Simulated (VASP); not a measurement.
# Ba in VASP: notebook

Runs on Ba. Level: r2SCAN. Tasks: single point.

Program: VASP 6.6.1. These are calculated values, not measurements. Logs are shortened: lines on timing, memory, paths and dates and some standing lists are left out, and cuts for length are marked.

**1. The cell of the first run**

The cell holds a slab with vacuum, 2 atoms: a = 4.312 Å, b = 4.312 Å, c = 9.913 Å, α = 90.00°, β = 90.00°, γ = 120.00°.

**2. Single point, r2SCAN**

The input, POSCAR:

```
Ba
1.0
    4.3116137000      0.0000000000      0.0000000000
   -2.1558068500      3.7339669900      0.0000000000
    0.0000000000      0.0000000000      9.9134133000
Ba
2
Direct
    0.0000000000      0.0000000000      0.3026202892
    0.0000000000      0.0000000000      0.6973797108
```

The input, INCAR.step1:

```
ALGO     = Normal         # electronic algorithm
DIPOL    = 0.5 0.5 0.500
EDIFF    = 1E-4           # SCF threshold, eV
ENCUT    = 520            # plane-wave cutoff, eV
GGA      = PE             # functional
IDIPOL   = 3            
ISMEAR   = 1              # smearing method
LASPH    = T              # aspherical terms in the spheres
LCHARG   = F              # write CHGCAR
LDIPOL   = T            
LREAL    = F              # projectors in reciprocal space
LWAVE    = T              # write WAVECAR
NBANDS   = 17             # bands
NELM     = 80             # most SCF steps
PREC     = Accurate       # precision mode
SIGMA    = 0.1            # smearing width, eV
```

The input, INCAR.step2:

```
ALGO     = Normal         # electronic algorithm
DIPOL    = 0.5 0.5 0.500
EDIFF    = 1E-6           # SCF threshold, eV
ENCUT    = 520            # plane-wave cutoff, eV
IDIPOL   = 3            
ISIF     = 2              # what is computed and relaxed
ISMEAR   = 1              # smearing method
ISTART   = 1            
LASPH    = T              # aspherical terms in the spheres
LCHARG   = T              # write CHGCAR
LDIPOL   = T            
LELF     = T              # ELF
LMIXTAU  = T            
LREAL    = F              # projectors in reciprocal space
LVACPOTAV= T            
LVHAR    = T            
LWAVE    = F              # write WAVECAR
METAGGA  = R2SCAN         # meta-GGA
NBANDS   = 17             # bands
NELM     = 80             # most SCF steps
PREC     = Accurate       # precision mode
SIGMA    = 0.1            # smearing width, eV
```

The input, KPOINTS:

```
k-points
0
Gamma
  5 5 1
```

Potentials or basis: VASP PAW PBE potentials, release 64 (Ba_sv).

The run is started by

```bash
$ cat potpaw_PBE.64/Ba_sv/POTCAR > POTCAR
$ cp INCAR.step1 INCAR
$ mpirun -np 1 vasp_std > vasp.out
$ cp INCAR.step2 INCAR
$ mpirun -np 1 vasp_std > vasp.out
```

OUTCAR:

```text
EDIFF = 1E-6
   ENCUT = 520
   ISIF = 2
   ISMEAR = 1
   ISTART = 1
   LASPH = T
   LREAL = F
   METAGGA = R2SCAN
   NELM = 80
   PREC = Accurate

 ion  position               nearest neighbor table
   1  0.000  0.000  0.303-   2 3.91
   2  0.000  0.000  0.697-   1 3.91

  LATTYP: Found a hexagonal cell.
 ALAT       =     4.3116137000
 C/A-ratio  =     2.2992350405

  Lattice vectors:

 A1 = (   4.3116137000,   0.0000000000,   0.0000000000)
 A2 = (  -2.1558068500,   3.7339669900,   0.0000000000)
 A3 = (   0.0000000000,   0.0000000000,   9.9134133000)

Analysis of symmetry for initial positions (statically):
=====================================================================
 Subroutine PRICEL returns:
 Original cell was already a primitive cell.

 Routine SETGRP: Setting up the symmetry group for a
 hexagonal supercell.

 Subroutine GETGRP returns: Found 24 space group operations
 (whereof 24 operations were pure point group operations)
 out of a pool of 24 trial point group operations.

The static configuration has the point symmetry D_6h.

Analysis of symmetry for dynamics (positions and initial velocities):
=====================================================================
 Subroutine PRICEL returns:
 Original cell was already a primitive cell.

 Routine SETGRP: Setting up the symmetry group for a
 hexagonal supercell.

 Subroutine GETGRP returns: Found 24 space group operations
 (whereof 24 operations were pure point group operations)
 out of a pool of 24 trial point group operations.

The dynamic configuration has the point symmetry D_6h.

 Subroutine INISYM returns: Found 24 space group operations
 (whereof 24 operations are pure point group operations),
 and found     1 'primitive' translations

----------------------------------------------------------------------------------------

                                     Primitive cell

  volume of cell :     159.6002

  direct lattice vectors                    reciprocal lattice vectors
     4.311613700  0.000000000  0.000000000     0.231931724  0.133905844  0.000000000
    -2.155806850  3.733966990  0.000000000     0.000000000  0.267811687  0.000000000
     0.000000000  0.000000000  9.913413300     0.000000000  0.000000000  0.100873430

  length of vectors
[... 61 lines left out ...]
   NELM   =     80;   NELMIN=  2; NELMDL=  0     # of ELM steps
   EDIFF  = 0.1E-05   stopping-criterion for ELM
   LREAL  =      F    real-space projection
   EDIFFG = 0.1E-04   stopping-criterion for IOM
   NSW    =      0    number of steps for IOM
   IBRION =     -1    ionic relax: 0-MD 1-quasi-New 2-CG
   NFREE  =      0    steps in history (QN), initial steepest desc. (CG)
   ISIF   =      2    stress and relaxation
   ISYM   =      2    0-nonsym 1-usesym 2-fastsym
   POTIM  = 0.5000    time-step for ionic-motion
   TEBEG  =    0.0;   TEEND  =   0.0 temperature during run
   PSTRESS=    0.0 pullay stress
   NELECT =      20.0000    total number of electrons
   NUPDOWN=      -1.0000    fix difference up-down
   EMIN   =  10.00;   EMAX   =-10.00  energy-range for DOS
   EFERMI =   0.00;   METHOD = LEGACY
   ISMEAR =     1;   SIGMA  =   0.10  broadening in eV -4-tet -1-fermi 0-gaus
   EFERMI_NEDOS =   21; number of points for ismear=-14 and -15
   IALGO  =     38    algorithm
   IMIX   =      4    mixing-type and parameters
     AMIX     =   0.40;   BMIX     =  1.00
     AMIX_MAG =   1.60;   BMIX_MAG =  1.00
  volume/ion in A,a.u.               =      79.80       538.52
  Fermi-wavevector in a.u.,A,eV,Ry     =   0.819232  1.548124  9.131432  0.671141
  Thomas-Fermi vector in A             =   1.930000
   LORBIT       =      0    0 simple, 1 ext, 2 COOP (PROOUT), +10 PAW based schemes
   METAGGA = R2SCAN    functional components
   LHFCALC =     F    Hartree Fock is set to
   AEXX    =    0.0000 exact exchange contribution
   IVDW    =     0    specifies the selected vdW correction
   LEPSILON=     F    determine dielectric tensor
   LRPA    =     F    only Hartree local field effects (RPA)
 non-spin polarized calculation
 Methfessel and Paxton  Order N= 1 SIGMA  =   0.10
  energy-cutoff  :      520.00
  volume of cell :      159.60
 maximum number of plane-waves:      4320
   NGX = 17   NGY = 17   NGZ = 37

 dipolmoment           0.000000      0.000000     -0.000000 electrons x Angstroem

 number of electron      20.0000000 magnetization

 dipolmoment           0.000000      0.000000      0.000000 electrons x Angstroem

 Free energy of the ion-electron system (eV)
  ---------------------------------------------------
  ext. energy  EPLUGINS =         0.00000000
  ---------------------------------------------------
  free energy    TOTEN  =       -52.01533365 eV

  energy without entropy =      -52.00548083  energy(sigma->0) =      -52.01204938

 E-fermi :   0.7419     XC(G=0):  -6.9207

 val. band max:        0.7315041585   @ k =   0.4000   0.2000   0.0000
 cond. band min:       0.7498763801   @ k =   0.2000  -0.0000   0.0000
 fundamental gap:      0.0183722216
 Fermi energy:         0.7419453443

 k-point     1 :       0.0000    0.0000    0.0000
  band No.  band energies     occupation
      1     -29.4468      2.00000
      2     -29.4139      2.00000
      3     -14.3926      2.00000
      4     -14.0143      2.00000
      5     -13.9727      2.00000
      6     -13.9727      2.00000
[... 77 lines left out ...]
      4     -14.3515      2.00000
      5     -14.2964      2.00000
      6     -14.1965      2.00000
[... 9 lines left out ...]
     16       3.5844      0.00000
     17       3.9421      0.00000

------------------------ aborting loop because EDIFF is reached ----------------------------------------

  FORCE on cell =-STRESS in cart. coord.  units (eV):
  Direction    XX          YY          ZZ          XY          YZ          ZX
  --------------------------------------------------------------------------------------
  -------------------------------------------------------------------------------------
  Total        0.1070311      0.1070311     -2.5368537      0.0000000     -0.0000000     -0.0000000
  in kB        1.0744519      1.0744519    -25.4666884      0.0000000     -0.0000000     -0.0000000
  external PRESSURE =      -7.7725948 kB  Pullay stress =       0.0000000 kB

 VOLUME and BASIS-vectors are now :
 -----------------------------------------------------------------------------
  energy-cutoff  :      520.00
  volume of cell :      159.60
      direct lattice vectors                 reciprocal lattice vectors
     4.311613700  0.000000000  0.000000000     0.231931724  0.133905844  0.000000000
    -2.155806850  3.733966990  0.000000000     0.000000000  0.267811687  0.000000000
     0.000000000  0.000000000  9.913413300     0.000000000  0.000000000  0.100873430

 POSITION                                       TOTAL-FORCE (eV/Angst)
 -----------------------------------------------------------------------------------
      0.00000      0.00000      3.00000        -0.000000      0.000000     -0.034177
      0.00000      0.00000      6.91341         0.000000     -0.000000      0.034177
 -----------------------------------------------------------------------------------
    total drift:                               -0.000000      0.000000      0.000000

  FREE ENERGIE OF THE ION-ELECTRON SYSTEM (eV)
  ---------------------------------------------------
  free  energy   TOTEN  =       -52.0153336478 eV

  energy  without entropy=      -52.0054808347  energy(sigma->0) =      -52.01204938
```

OUTCAR.step1:

```text
EDIFF = 1E-4
   ENCUT = 520
   GGA = PE
   ISMEAR = 1
   LASPH = T
   LREAL = F
   NELM = 80
[... 304 lines left out ...]
      0.00000      0.00000      3.00000        -0.000000      0.000000     -0.111344
      0.00000      0.00000      6.91341         0.000000     -0.000000      0.111344
 -----------------------------------------------------------------------------------
    total drift:                                0.000000      0.000000      0.000000

  FREE ENERGIE OF THE ION-ELECTRON SYSTEM (eV)
  ---------------------------------------------------
  free  energy   TOTEN  =        -2.9979060851 eV

  energy  without entropy=       -2.9788710751  energy(sigma->0) =       -2.99156108

 vacuum level on the upper side and lower side of the slab         0.073         0.073
```

OSZICAR.step1:

```text
N       E                     dE             d eps       ncg     rms          rms(c)
DAV:   1     0.142661288573E+03    0.14266E+03   -0.75066E+03   170   0.916E+02
DAV:   2     0.897762366000E+01   -0.13368E+03   -0.13056E+03   232   0.185E+02
DAV:   3    -0.260678974445E+01   -0.11584E+02   -0.11451E+02   215   0.614E+01
DAV:   4    -0.347095670609E+01   -0.86417E+00   -0.86405E+00   260   0.107E+01
DAV:   5    -0.348339038933E+01   -0.12434E-01   -0.12287E-01   228   0.152E+00    0.285E+00
DAV:   6    -0.304759950609E+01    0.43579E+00   -0.97152E-01   173   0.254E+00    0.155E+00
DAV:   7    -0.302049687365E+01    0.27103E-01   -0.74525E-01   209   0.168E+00    0.605E-01
DAV:   8    -0.299571824609E+01    0.24779E-01   -0.84132E-02   192   0.708E-01    0.457E-01
DAV:   9    -0.299977635358E+01   -0.40581E-02   -0.30169E-02   212   0.854E-01    0.136E-01
DAV:  10    -0.299778491338E+01    0.19914E-02   -0.17466E-02   184   0.370E-01    0.692E-02
DAV:  11    -0.299851532789E+01   -0.73041E-03   -0.60660E-03   190   0.181E-01    0.721E-02
DAV:  12    -0.299790064712E+01    0.61468E-03   -0.18540E-03   200   0.904E-02    0.157E-02
DAV:  13    -0.299790608512E+01   -0.54380E-05   -0.93470E-05   155   0.289E-02
   1 F= -.29979061E+01 E0= -.29915611E+01  d E =-.190350E-01
```

Wall time 63 s (1 thread of Intel Xeon Platinum 8375C at 2.90GHz (Ice Lake), shared host); peak memory 0.29 GiB.

What came out:

* Free energy: -52.0153 eV
* Largest force: 0.034 eV/Å

Forces in eV/Å, atoms in the order of the input:
```
Ba   0.000  0.000 -0.034
Ba   0.000  0.000  0.034
```

Levels at points of the mesh, in eV from the Fermi level:
| k point | band 8 | band 9 | band 10 | band 11 | band 12 | band 13 |
| --- | --- | --- | --- | --- | --- | --- |
| (0.00, 0.00, 0.00) | -14.68 | -2.43 | -1.17 | 0.04 | 0.85 | 2.02 |

Caveat: the PAW data sets were made with another functional, which shifts forces and pressure a little; spin-orbit coupling is left out, which moves the levels of the heavy elements.

**3. Single point, r2SCAN**

This run uses another cell than the first one.

The input, POSCAR:

```
Ba
1.0
    4.3116137000      0.0000000000      0.0000000000
   -2.1558068500      3.7339669900      0.0000000000
    0.0000000000      0.0000000000     11.9134133000
Ba
2
Direct
    0.0000000000      0.0000000000      0.3357560003
    0.0000000000      0.0000000000      0.6642439997
```

The input, INCAR.step1:

```
SYSTEM = Ba
  ALGO = Normal
  DIPOL = 0.5 0.5 0.500
  EDIFF = 1E-4
  ENCUT = 520
  GGA = PE
  IDIPOL = 3
  ISMEAR = 1
  LASPH = .True.
  LCHARG = .False.
  LDIPOL = .True.
  LREAL = .False.
  LWAVE = .True.
  NBANDS = 17
  NELM = 80
  PREC = Accurate
  SIGMA = 0.1
```

The input, INCAR.step2:

```
SYSTEM = Ba
  ALGO = Normal
  DIPOL = 0.5 0.5 0.500
  EDIFF = 1E-6
  ENCUT = 520
  IDIPOL = 3
  ISIF = 2
  ISMEAR = 1
  ISTART = 1
  LASPH = .True.
  LCHARG = .False.
  LDIPOL = .True.
  LMIXTAU = .True.
  LREAL = .False.
  LWAVE = .False.
  METAGGA = R2SCAN
  NBANDS = 17
  NELM = 80
  PREC = Accurate
  SIGMA = 0.1
```

The input, KPOINTS:

```
k-points
0
Gamma
  5 5 1
  0 0 0
```

Potentials or basis: VASP PAW PBE potentials, release 64 (Ba_sv).

The run is started by

```bash
$ cat potpaw_PBE.64/Ba_sv/POTCAR > POTCAR
$ cp INCAR.step1 INCAR
$ mpirun -np 1 vasp_std > vasp.out
$ cp INCAR.step2 INCAR
$ mpirun -np 1 vasp_std > vasp.out
```

It took 57 s on 1 thread of Intel Xeon Platinum 8375C at 2.90GHz (Ice Lake), shared host; peak memory 0.31 GiB.

The run converged. Its results:

| Quantity | Value |
| --- | --- |
| Free energy | -51.7733 eV |
| Largest force | 0.047 eV/Å |
| Band gap on the k mesh | zero (bands 10 and 11 overlap by 0.07 eV) |

Forces in eV/Å, atoms in the order of the input:
```
Ba   0.000  0.000  0.047
Ba   0.000  0.000 -0.047
```

Levels at points of the mesh, in eV from the Fermi level:
```
           k point  band 7  band 8  band 9  band 10  band 11  band 12  band 13  band 14
(0.00, 0.00, 0.00)  -14.62  -14.62   -2.42    -1.48     0.06     0.75     1.35     2.05
```

Caveat: the PAW data sets were made with another functional, which shifts forces and pressure a little; spin-orbit coupling is left out, which moves the levels of the heavy elements.

**4. Single point, r2SCAN**

This run uses another cell than the first one.

The input, POSCAR:

```
Ba
1.0
    4.3116137000      0.0000000000      0.0000000000
   -2.1558068500      3.7339669900      0.0000000000
    0.0000000000      0.0000000000     13.9134133000
Ba
2
Direct
    0.0000000000      0.0000000000      0.3593654477
    0.0000000000      0.0000000000      0.6406345523
```

The input, INCAR.step1:

```
SYSTEM = Ba
  PREC = Accurate
  ENCUT = 520
  ISMEAR = 1
  SIGMA = 0.1
  LREAL = .FALSE.
  LASPH = .TRUE.
  NELM = 100
  LDIPOL = .TRUE.
  IDIPOL = 3
  DIPOL = 0.5 0.5 0.500
  NBANDS = 17
  GGA = PE
  ALGO = Normal
  EDIFF = 1E-4
  LWAVE = .TRUE.
  LCHARG = .FALSE.
```

The input, INCAR.step2:

```
SYSTEM = Ba
  PREC = Accurate
  ENCUT = 520
  EDIFF = 1E-6
  ISMEAR = 1
  SIGMA = 0.1
  LREAL = .FALSE.
  LASPH = .TRUE.
  NELM = 100
  ALGO = Normal
  ISIF = 2
  LWAVE = .FALSE.
  LCHARG = .FALSE.
  LDIPOL = .TRUE.
  IDIPOL = 3
  DIPOL = 0.5 0.5 0.500
  METAGGA = R2SCAN
  LMIXTAU = .TRUE.
  NBANDS = 17
  ISTART = 1
```

The input, KPOINTS:

```
regular mesh
0
G
  5 5 1
  0 0 0
```

The run is started by

```bash
$ cat potpaw_PBE.64/Ba_sv/POTCAR > POTCAR
$ cp INCAR.step1 INCAR
$ mpirun -np 1 vasp_std > vasp.out
$ cp INCAR.step2 INCAR
$ mpirun -np 1 vasp_std > vasp.out
```

Wall time 81 s (1 thread of Intel Xeon Platinum 8375C at 2.90GHz (Ice Lake), shared host); peak memory 0.35 GiB.

It converged, with:

```yaml
Free_energy: -51.7605 eV
Largest_force: 0.033 eV/Å
Band_gap_on_the_k_mesh: zero (bands 10 and 11 overlap by 0.12 eV)
```

Forces on the atoms (eV/Å):
```
Ba   0.000  0.000  0.033
Ba   0.000  0.000 -0.033
```

Levels at points of the mesh, in eV from the Fermi level:
```tsv
k point	band 7	band 8	band 9	band 10	band 11	band 12	band 13	band 14
(0.00, 0.00, 0.00)	-14.61	-14.61	-2.42	-1.55	0.27	0.73	0.91	2.05
```

Caveat: the PAW data sets were made with another functional, which shifts forces and pressure a little; spin-orbit coupling is left out, which moves the levels of the heavy elements.

**5. Summary**

```tsv
cell	gap on the mesh (eV)	largest force (eV/Å)
a = 4.312, b = 4.312, c = 9.913 Å, angles 90.0, 90.0, 120.0°, 2 atoms	-	0.03
a = 4.312, b = 4.312, c = 11.913 Å, angles 90.0, 90.0, 120.0°, 2 atoms	none	0.05
a = 4.312, b = 4.312, c = 13.913 Å, angles 90.0, 90.0, 120.0°, 2 atoms	none	0.03
```

Alike in all rows: task single point; level r2SCAN; potentials or basis VASP PAW PBE potentials, release 64 (Ba_sv); no spin polarisation; k mesh 5 × 5 × 1; cutoff (eV) 520; smearing methfessel-paxton 0.1 eV.

Caveats: the PAW data sets were made with another functional, which shifts forces and pressure a little; spin-orbit coupling is left out, which moves the levels of the heavy elements.

Total energies depend on the potentials used, so only differences within one code and one set of settings carry meaning.

Refining the calculation:

There is a warning in the output of some of the VASP runs behind these results:

```
The minimum charge density times volume of the cell along the axis
of the dipole correction is larger 1E-1, which could mean that your
workfunction is not accurate as there is no field free region in
your cell. Please consider either increasing the size of your cell
along the dipole correction (vacuum dimension) or perhaps
increasing the precision of your calculation.
```

The vacuum is too thin. The density hasn't died away where the dipole correction puts its step in the potential, so the correction isn't reliable.

Each run in the table below was done again with the change shown and all else as before. The warning no longer appears. No other runs are compared here.

| run | change | quantity | first run | second run |
| --- | --- | --- | --- | --- |
| Ba, r2SCAN, 5×5×1 mesh, input cell of 79.80 Å³ per atom | 8 Å more vacuum | energy per atom, σ → 0 (eV) | -26.0060 | -25.8817 |
| Ba, r2SCAN, 5×5×1 mesh, input cell of 95.90 Å³ per atom | 8 Å more vacuum | energy per atom, σ → 0 (eV) | -25.8851 | -25.8818 |

As far as this setting goes, the second runs' values are the better ones. The other settings are as before, and weren't tested. What the text above works out from the first values needs another look. A separate warning, that VASP found no points to average the vacuum level over, does appear in a second run's output, so the levels should be checked against the potential.

All runs used VASP 6.6.1, the later ones in a build with local bug fixes that don't change this comparison. The second runs took 183 s to 200 s each on one core of an Intel Xeon, on a shared host.
